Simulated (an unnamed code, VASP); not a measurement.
# Cross-check of Te2Mo between VASP and the unnamed code, part 2 of 2

Aim: how closely do two programs agree when they are given the same cell, functional and k mesh? The cell is taken from a series of runs on this material, whose earlier steps may have relaxed, scaled, displaced or heated it; both programs get it as it stands.

VASP 6.6.1 and the unnamed code.

So far: The structure; VASP: G0W0 gap, PBEsol.

## (3) the unnamed code: G0W0 gap, PBEsol

Level of this step: the unnamed code beside VASP: G0W0 on Kohn-Sham DFT, plane waves, PBEsol (unnamed code).

The unnamed code runs on its PAW soft_1 files.

The same cell, functional and mesh now go to the unnamed code, which takes its cutoff from its data sets.

input.yaml reads:

```yaml
crystal:
  lattice:
    - [3.4375629515, 0.0, 0.0]
    - [-1.7187814758, 2.9770168431, 0.0]
    - [0.0, 0.0, 57.1]
  atoms:
    - { symbol: Te, position: [0.3333333333, 0.6666666667, 0.3514616188] }
    - { symbol: Mo, position: [0.6666666667, 0.3333333333, 0.3832417998] }
    - { symbol: Te, position: [0.3333333333, 0.6666666667, 0.415090619] }
    - { symbol: Te, position: [0.6666666667, 0.3333333333, 0.4682266718] }
    - { symbol: Mo, position: [0.3333333333, 0.6666666667, 0.5] }
    - { symbol: Te, position: [0.6666666667, 0.3333333333, 0.5317733282] }
    - { symbol: Te, position: [0.3333333333, 0.6666666667, 0.584909381] }
    - { symbol: Mo, position: [0.6666666667, 0.3333333333, 0.6167582002] }
    - { symbol: Te, position: [0.3333333333, 0.6666666667, 0.6485383812] }
  periodic: [true, true, false]
kpoints:
  mp_grid: { grid: [6, 6, 1] }
hamiltonian:
  xc: pbesol
  pseudopotentials: { kind: paw, paw: { folder: soft_1 }, xc_functional: pbe }
scf:
  occupations: { method: fixed }
gw:
  n_empty_bands: 310
  ecut_chi: 38
  qp_bands: [v3, c3]
  qp_kpoints: band_edges
  screening: { model: contour_deformation }
```

Started as:

```bash
> dft run input.yaml --threads 2 --pin off --max-ram 73728MiB --backend cuda --events-out ev --progress --plain --runs-dir out --devices 1 --max-vram 13GiB
```

Numbers of over 12 decimals in the logs are rounded to 6 here.

Log:

```text
GPUs: using 1 of 1 available (devices: 1).
Engine: dft, x86_64-unknown-linux-gnu
Pseudopotentials: kind: paw
Pseudopotential: Te, paw, valence charge 16, recommended cutoff 420 eV (normal), soft_1/Te.paw
Pseudopotential: Mo, paw, valence charge 14, recommended cutoff 420 eV (normal), soft_1/Mo.paw
Functional definition: PBEsol
  exchange = pbesol_x
  correlation = pbesol_c
device memory: the entry about to start is reckoned to put 4.0 GiB on a device that reports 53.5 GiB free (of which the cap on the GPU budget leaves the run 13.0 GiB)
GPU FFT provider: cuFFT
GPU libraries: cuBLAS 13.8.2, cuFFT 12.4.0, cuSOLVER 12.3.4
Crystal: 9 atoms, lattice volume = 584.343 Å³
Basis set: ecut = 420 eV, 11351 PW (Γ)
Bands: 83, of which v1, the nominal top of the filled ones, is band 69 counted from 1 (68 counted from 0)
Symmetry: 12 space group operations
Space group: P-6m2 (ITA 187), of the structure as read, at distance tolerance 8.4e-5 Å
k-points: 7 of 36 (time reversal used)
Non-local potential: Te, projectors of the file, l = 0: 2, l = 1: 2, l = 2: 2, l = 3: 1
Non-local potential: Mo, projectors of the file, l = 0: 3, l = 1: 2, l = 2: 2, l = 3: 1
PAW form: soft (Blöchl's): semilocal exchange-correlation on the pseudo side does not see the compensation charge
PAW frozen core: Te, regenerated for the run's functional, and the local potential with it (the file was generated under x = pbe(κ = 0.804, μ = 0.219515), c = pbe(β = 0.066725))
PAW frozen core: Mo, regenerated for the run's functional, and the local potential with it (the file was generated under x = pbe(κ = 0.804, μ = 0.219515), c = pbe(β = 0.066725))
PAW one-centre angular grid: Te, 590 points (default); XC on 64 Gauss nodes
PAW one-centre angular grid: Mo, 590 points (default); XC on 64 Gauss nodes
Initial density: superposition of atomic densities (neutral atoms: chi_scale 0, normalization atom)
Initial wavefunctions: pseudopotential atomic-orbital guess
GPU buffer pool allocated for 221184 grid points (all kernels)
GPU transforms: local potential and band sums: pruned to the plane-wave sphere, on 24×24×384
Functional: x = pbesol(κ = 0.804, μ = 0.123457), c = pbesol(β = 0.046)
SCF iter   1: F=—  HF=-56106.545505 eV  |F-HF|=—  |Δ(HF+E_count)|=         —  Δρ=2.99e-2  dr2=6.87e0  ethr=3.10e-3  ⟨swp⟩=6.9  Hψ=2519  notcnv=0  defer=75
preconditioner: auto → Resta (q_TF=auto, 2.145 Å⁻¹)  ε∞=3.1  [insulator: Δε(μ)=0.678 eV  Ē_g=7.854 eV  n_scr=80 (ndim 8)  ℏωp=11.3 eV  f_vac=0.634  ε∞_Penn≈3.1  vacuum switching on, ρ_ref=4.5e-3 e/Å³]
SCF iter   2: F=—  HF=-56104.989750 eV  |F-HF|=—  |Δ(HF+E_count)|=    1.56e0  Δρ=1.29e-2  dr2=3.78e0  ethr=3.10e-3  ⟨swp⟩=3.7  Hψ=1168  notcnv=0  defer=76
SCF iter   3: F=—  HF=-56104.641300 eV  |F-HF|=—  |Δ(HF+E_count)|=   3.48e-1  Δρ=1.08e-2  dr2=1.14e0  ethr=2.74e-3  ⟨swp⟩=3.7  Hψ=809  notcnv=0  defer=75
SCF iter   4: F=—  HF=-56104.490898 eV  |F-HF|=—  |Δ(HF+E_count)|=   1.50e-1  Δρ=3.56e-3  dr2=8.40e-2  ethr=8.23e-4  ⟨swp⟩=2.9  Hψ=934  notcnv=0  defer=78
SCF iter   5: F=—  HF=-56104.490679 eV  |F-HF|=—  |Δ(HF+E_count)|=   2.19e-4  Δρ=1.94e-3  dr2=1.17e-1  ethr=6.09e-5  ⟨swp⟩=4.6  Hψ=1184  notcnv=0  defer=84
SCF iter   6: F=—  HF=-56104.483754 eV  |F-HF|=—  |Δ(HF+E_count)|=   6.93e-3  Δρ=9.37e-4  dr2=2.40e-2  ethr=6.09e-5  ⟨swp⟩=3.7  Hψ=869  notcnv=0  defer=84
SCF iter   7: F=—  HF=-56104.481862 eV  |F-HF|=—  |Δ(HF+E_count)|=   1.89e-3  Δρ=4.26e-4  dr2=2.02e-3  ethr=1.74e-5  ⟨swp⟩=3.1  Hψ=837  notcnv=0  defer=84
SCF iter   8: F=—  HF=-56104.481727 eV  |F-HF|=—  |Δ(HF+E_count)|=   1.35e-4  Δρ=2.13e-4  dr2=1.30e-3  ethr=1.46e-6  ⟨swp⟩=3.7  Hψ=916  notcnv=0  defer=82
SCF iter   9: F=—  HF=-56104.481679 eV  |F-HF|=—  |Δ(HF+E_count)|=   4.84e-5  Δρ=5.23e-5  dr2=4.45e-5  ethr=9.43e-7  ⟨swp⟩=2.9  Hψ=802  notcnv=0  defer=82
SCF iter  10: F=—  HF=-56104.481677 eV  |F-HF|=—  |Δ(HF+E_count)|=   1.74e-6  Δρ=2.51e-5  dr2=9.09e-6  ethr=3.22e-8  ⟨swp⟩=3.9  Hψ=1150  notcnv=0  defer=80
SCF iter  11: F=—  HF=-56104.481677 eV  |F-HF|=—  |Δ(HF+E_count)|=   4.61e-8  Δρ=9.30e-6  dr2=1.52e-6  ethr=6.59e-9  ⟨swp⟩=2.6  Hψ=786  notcnv=0  defer=75
SCF iter  12: F=—  HF=-56104.481677 eV  |F-HF|=—  |Δ(HF+E_count)|=   1.48e-7  Δρ=3.07e-6  dr2=1.50e-7  ethr=1.10e-9  ⟨swp⟩=3.6  Hψ=1051  notcnv=0  defer=75
SCF iter  13: F=-56104.481677 eV  HF=-56104.481677 eV  |F-HF|=1.32e-8  |Δ(HF+E_count)|=   2.09e-8  Δρ=1.30e-6  dr2=2.31e-8  ethr=7.25e-11  ⟨swp⟩=24.4  Hψ=3678  notcnv=0
SCF 1 converged in 13 iterations: F = -56104.481677 eV  dr2 = 2.31e-8
  greatest PAW one-centre occupation: 0.998 electrons in one spin orbital (limit 2), on the Mo atom at site 7 (counted from 0), in its partial waves of l = 0
device memory: the entry about to start is reckoned to put 4.6 GiB (of the 4.7 GiB reckoned in all, the device holds 0.2 GiB already) on a device that reports 52.8 GiB free (of which the cap on the GPU budget leaves the run 12.9 GiB)
NSCF: frozen V_eff on 7 k-points
[...]
device memory: the entry about to start is reckoned to put 5.3 GiB on a device that reports 52.5 GiB free (of which the cap on the GPU budget leaves the run 13.0 GiB)
NSCF: frozen V_eff on 7 k-points
G₀W₀ screening: q 1/7
[... further progress lines ...]
SCF converged after 13 iterations
Free energy (F): -56104.481677 eV
Harris-Foulkes:  -56104.481677 eV  (|F-HF|=1.32e-8)
Internal energy: -56104.481677 eV  (E = F + TS)
E sigma→0 (E₀):  -56104.481677 eV
Fermi energy:    -4.579475 eV
--- Per-component energies (eV) ---
  E_band       = -4089.258379
  E_kinetic    = 2316.150895
  E_local      = -1314108.575948  (includes V_loc(G=0)·N_el)
  E_nonlocal   = 868.536496
  E_hartree    = 655490.095056
  E_xc         = -1260.130096
  E_vxc        = -1276.325663  (∫ρ·V_xc dr)
  E_paw        = -37030.564588  (= ΣΔE_a)
  E_vpaw       = -2869.210781  (= ΣTr[D̂ρ^β])
  E_aug_tail   = 0.000664  (compensation charges beyond the density's cutoff)
  E_ewald      = 637617.129075
  E_core_change = 2.876767  (= ΣΔE_core)
  E_smearing   = -0.000000  (= −TS)
  E_closure    = -0.000000  (closes the sum)
  Σ components = -56104.481677   (vs F -56104.481677, Δ=0.00e0)
--- Band table (eV; the first three rows and the last of 7) ---
  k-point 0: bands = [... 65 lower, -5.6279, -5.6279, -4.5825, -4.5795, -1.6242 (-1.6242°), -1.6242 (-1.6242°), -1.5590 (-1.5590°), -1.5590 (-1.5590°), ... 10 higher]
  k-point 1: bands = [... 65 lower, -5.6722, -5.6693, -5.1184, -4.9525, -2.7733, -2.6979, -2.5614, -2.4578, ... 10 higher]
  k-point 2: bands = [... 65 lower, -5.8662, -5.4890, -5.3652, -5.2859, -3.5175, -3.3228, -3.1212, -3.0434, ... 10 higher]
  k-point 6: bands = [... 65 lower, -6.6085, -5.0925, -4.9464, -4.7787, -3.6852, -3.5521, -3.5514, -3.5389, ... 10 higher]
  ° read free of the cell's end (the report's vacuum.weakly_bound_levels)
--- G₀W₀: contour deformation, 7 samples at zero and on the imaginary axis and 1 off it, 36 q-points, 310 empty bands' worth ---
  eigenvalues of the whole cell's RPA ε∞ on this k-mesh (on a slab, of 1 + 4πα/V) = 1.3257, 8.0442, 8.0442; static W/v taken at q = 0 is 0.220221
  gw.qp_kpoints: band_edges: 7 of 7 stored k-points solved, in 1 pass; an edge of the gap read off the rows below is read off those points alone
    ik  band        ε_KS         Σx   Σc(E_QP)       V_xc       Z   E_QP_lin       E_QP  E_QP is
     0    67     -5.6279   -19.9610     1.3764   -19.2633  0.7299    -4.9585    -4.9492  root
     0    68     -4.5825   -17.3752     1.0331   -16.8184  0.7551    -4.1098    -4.1062  root
     0    69     -4.5795   -18.4839     0.7698   -18.3326  0.7411    -3.9664    -3.9610  root
     0    70     -1.6242   -12.6974    -3.4879   -17.0357  0.7356    -0.7502    -0.7738  root
     0    71     -1.6242   -12.6974    -3.4879   -17.0357  0.7356    -0.7502    -0.7738  root
     0    72     -1.5590   -12.6912    -3.5334   -17.0643  0.7292    -0.6963    -0.7193  root
     1    67     -5.6693   -17.5284     1.4871   -16.4126  0.7272    -5.3016    -5.2982  root
     1    68     -5.1184   -18.1278     1.1282   -17.5320  0.7400    -4.5910    -4.5859  root
     1    69     -4.9525   -16.9884     1.2509   -16.1480  0.7573    -4.5450    -4.5420  root
     1    70     -2.7733   -12.9467    -3.4278   -17.1837  0.7306    -1.9388    -1.9639  root
     1    71     -2.6979   -12.8233    -3.4567   -17.1015  0.7288    -1.8480    -1.8763  root
     1    72     -2.5614   -13.2457    -3.5046   -17.5985  0.7319    -1.6865    -1.7132  root
     2    67     -5.4890   -17.9174     1.5618   -16.7979  0.7366    -5.0516    -5.0467  root
     2    68     -5.3652   -18.1535     1.4674   -17.1597  0.7334    -4.8966    -4.8916  root
     2    69     -5.2859   -18.3218     1.3832   -17.4558  0.7359    -4.7742    -4.7686  root
     2    70     -3.5175   -14.1559    -3.4541   -18.4883  0.7285    -2.6109    -2.6392  root
     2    71     -3.3228   -13.9416    -3.5659   -18.3912  0.7236    -2.4062    -2.4392  root
     2    72     -3.1212   -14.5441    -3.3529   -18.8043  0.7259    -2.1814    -2.2139  root
     3    67     -5.2227   -16.4939     1.4743   -15.3338  0.7556    -4.9107    -4.9085  root
     3    68     -4.9963   -16.7080     1.3783   -15.6838  0.7536    -4.6447    -4.6421  root
     3    69     -4.8163   -16.9166     1.2900   -16.0425  0.7583    -4.4035    -4.4004  root
     3    70     -3.2619   -16.3156    -3.6798   -21.0509  0.7099    -2.1560    -2.2064  root
     3    71     -3.2268   -16.1811    -3.6908   -20.9203  0.7066    -2.1259    -2.1785  root
     3    72     -3.1957   -15.9982    -3.7198   -20.7553  0.7090    -2.1074    -2.1583  root
[...]
5    71     -3.3693   -14.2859    -3.3959   -18.5647  0.7263    -2.4551    -2.4863  root
     5    72     -3.0614   -15.1270    -3.7349   -19.8164  0.7126    -2.0618    -2.1069  root
     6    67     -5.0925   -17.6387     0.8420   -17.3227  0.7241    -4.5716    -4.5665  root
     6    68     -4.9464   -17.8746     0.7414   -17.6887  0.7214    -4.3964    -4.3909  root
     6    69     -4.7787   -18.2486     0.6340   -18.2692  0.7241    -4.1304    -4.1241  root
     6    70     -3.6852   -12.9286    -3.1099   -16.7920  0.7482    -2.9161    -2.9317  root
     6    71     -3.5521   -15.3769    -3.5256   -19.8795  0.7224    -2.5389    -2.5751  root
     6    72     -3.5514   -15.3266    -3.5545   -19.8590  0.7156    -2.5336    -2.5735  root
```

The job ended after 32 s (1 × NVIDIA H100 80GB HBM3 (shared by up to 6 runs) with 2 threads of AMD EPYC 7R13 (Zen 3), shared host; peak memory 1.9 GiB).

## (4) Side by side

Known differences besides the potentials themselves: fixed occupations in the unnamed code, narrow Gaussian smearing in VASP; the unnamed code cuts the interaction across the vacuum, VASP repeats the sheet without a dipole correction; the data sets hold 138 valence electrons in the unnamed code (on its PAW soft_1 files) and 78 in VASP; the cutoff is 420 eV in the unnamed code and 370 eV in VASP; the unnamed code makes its cores anew for this functional, VASP keeps those of its PBE data sets; the unnamed code integrates over frequency by contour deformation, VASP on a grid of NOMEGA points; the unnamed code's G0W0 levels solve the quasiparticle equation, VASP's are linearised. Total energies have different zeros and are not compared.

Compared:

```tsv
quantity	unnamed code	VASP	difference
G0W0 gap on the mesh (eV)	0.83	0.90	-0.07
Kohn-Sham gap under it (eV)	0.67	0.67	+0.01
```

VASP's log warns that its frequency grid doesn't suit quasiparticle energies on this mesh. Where the cell holds vacuum, a pressure given here is an average over it and none of the material.

## (5) Summary of results

| Item | Value |
| --- | --- |
| difference in G0W0 gap on the mesh (G0W0 gap, PBEsol) | -0.067 eV |

What this shows: The difference in G0W0 gap on the mesh is -0.067 eV (G0W0 gap, PBEsol). The data sets hold unlike numbers of valence electrons (138 in the unnamed code and 78 in VASP), so part of the differences may come from the potentials. How closely two codes agree says nothing of how well the functional describes the real material.

## A fault in the set-up: too few frequencies

The main run discussed here is from an earlier part, so its input isn't shown above.

The log of VASP's G0W0 run holds a warning that should have been acted on:

```text
 -----------------------------------------------------------------------------
|                                                                             |
|           W    W    AA    RRRRR   N    N  II  N    N   GGGG   !!!           |
|           W    W   A  A   R    R  NN   N  II  NN   N  G    G  !!!           |
|           W    W  A    A  R    R  N N  N  II  N N  N  G       !!!           |
|           W WW W  AAAAAA  RRRRR   N  N N  II  N  N N  G  GGG   !            |
|           WW  WW  A    A  R   R   N   NN  II  N   NN  G    G                |
|           W    W  A    A  R    R  N    N  II  N    N   GGGG   !!!           |
|                                                                             |
|     Automatic setting of frequency mesh for GW failed. Frequency mesh       |
|     properly not suitable for determining QP energies. Consider             |
|     increasing number of kpoints.                                           |
|                                                                             |
 -----------------------------------------------------------------------------
```

NOMEGA = 64 has to cover frequencies up to 136 eV, and near 10 eV its points are 0.55 eV apart. Its first step, 0.65 eV, is too large beside a starting gap of 0.67 eV. The warning suggests more k points, but the grid itself can be refined on the same mesh. Unless CSHIFT is set, fewer frequencies also mean a wider broadening of the response, and a wide broadening shifts the quasiparticle levels.

The rerun takes more frequencies, sets the end of the grid's dense part (OMEGAMAX), and fixes CSHIFT so that grid and broadening can be tested one at a time. After a fresh ground state and empty bands, the GW step runs with these changes:

```diff
-NBANDS = 349
+NBANDS = 350
-NOMEGA = 64
+NOMEGA = 384
+MAXMEM = 1400
+OMEGAMAX = 30
+CSHIFT = 0.2
```

MAXMEM only caps each rank's memory. NBANDS is rounded up to a multiple of the ranks. Started by `mpirun -np 25 vasp_std`, it gives these band edges in OUTCAR:

```text
 k-point   1 :       0.0000    0.0000    0.0000
  band No.  KS-energies  QP-energies   sigma(KS)   V_xc(KS)     V^pw_x(r,r')   Z            occupation Imag(sigma)
    ...
     39       0.3153       1.1227     -13.8768     -14.9069     -15.0597       0.7838       2.0000       0.0094
    ...
 k-point   5 :       0.1667    0.1667    0.0000
  band No.  KS-energies  QP-energies   sigma(KS)   V_xc(KS)     V^pw_x(r,r')   Z            occupation Imag(sigma)
    ...
     40       0.9808       1.8293     -12.9740     -14.0598     -10.3227       0.7815       0.0000      -0.0198
```

One finer run alone wouldn't show convergence, so it is part of a series:

| run | NOMEGA | OMEGAMAX (eV) | CSHIFT (eV) | spacing near 10 eV (eV) | grid warning | gap (eV) |
| --- | --- | --- | --- | --- | --- | --- |
| first run | 64 | default | default | 0.55 | yes | 0.899 |
| the same again | 64 | default | default | 0.55 | yes | 0.899 |
| test | 192 | 30 | 0.4 | 0.26 | no | 0.745 |
| test | 192 | 30 | 0.2 | 0.26 | no | 0.700 |
| rerun | 384 | 30 | 0.2 | 0.14 | no | 0.707 |
| test | 384 | 30 | 0.1 | 0.14 | no | 0.692 |

Doubling the grid from 192 to 384 points moves the gap by 6 meV, and the warning is gone. Halving the broadening from 0.4 to 0.2 eV moves it by 44 meV, and halving it again by 15 meV. The rerun is thus converged in the frequency integration to about 0.04 eV. Differences are taken before rounding. The first run was on 1 × NVIDIA H100 80GB HBM3 (shared with other runs) with 1 MPI rank × 3 threads of AMD EPYC 7R13 (Zen 3), shared host. The new runs used another build of VASP 6.6.1, on 25 MPI ranks of AMD EPYC (Zen 3) in a virtual machine, shared host.

The quasiparticle gap on this mesh is 0.71 eV, not 0.90 eV: the first grid put it 0.19 eV (27 %) too high. The GW correction to the starting gap is +0.04 eV in place of +0.23 eV. Any other number that rests on VASP's first quasiparticle levels is still that of the coarse grid. Convergence in the bands, the response cutoff and the k mesh is a separate matter, which this test doesn't settle.

Beside the unnamed code, whose run is unchanged:

| quantity (eV) | unnamed code | VASP, first | VASP, rerun | difference, first | difference, rerun |
| --- | --- | --- | --- | --- | --- |
| G0W0 gap | 0.83 | 0.90 | 0.71 | -0.07 | +0.13 |

The two programs' G0W0 gaps were 0.07 eV apart, and now are 0.13 eV apart. The difference has changed sign.

[Lines on the potential files, build, host, timing and source positions are cut from VASP's logs without a mark.]

[Logs are printed without paths, hosts, clocks, repeated set-up lines and the standing remarks that a program may print on its own settings, such as how far it seeks lower states.]

[Hosts, paths, dates, database ids (printed as entryN), source tags and the programs' standing remarks are cut or masked in the printed files.]

[VASP runs that did not converge can be left out without a line of their own.]
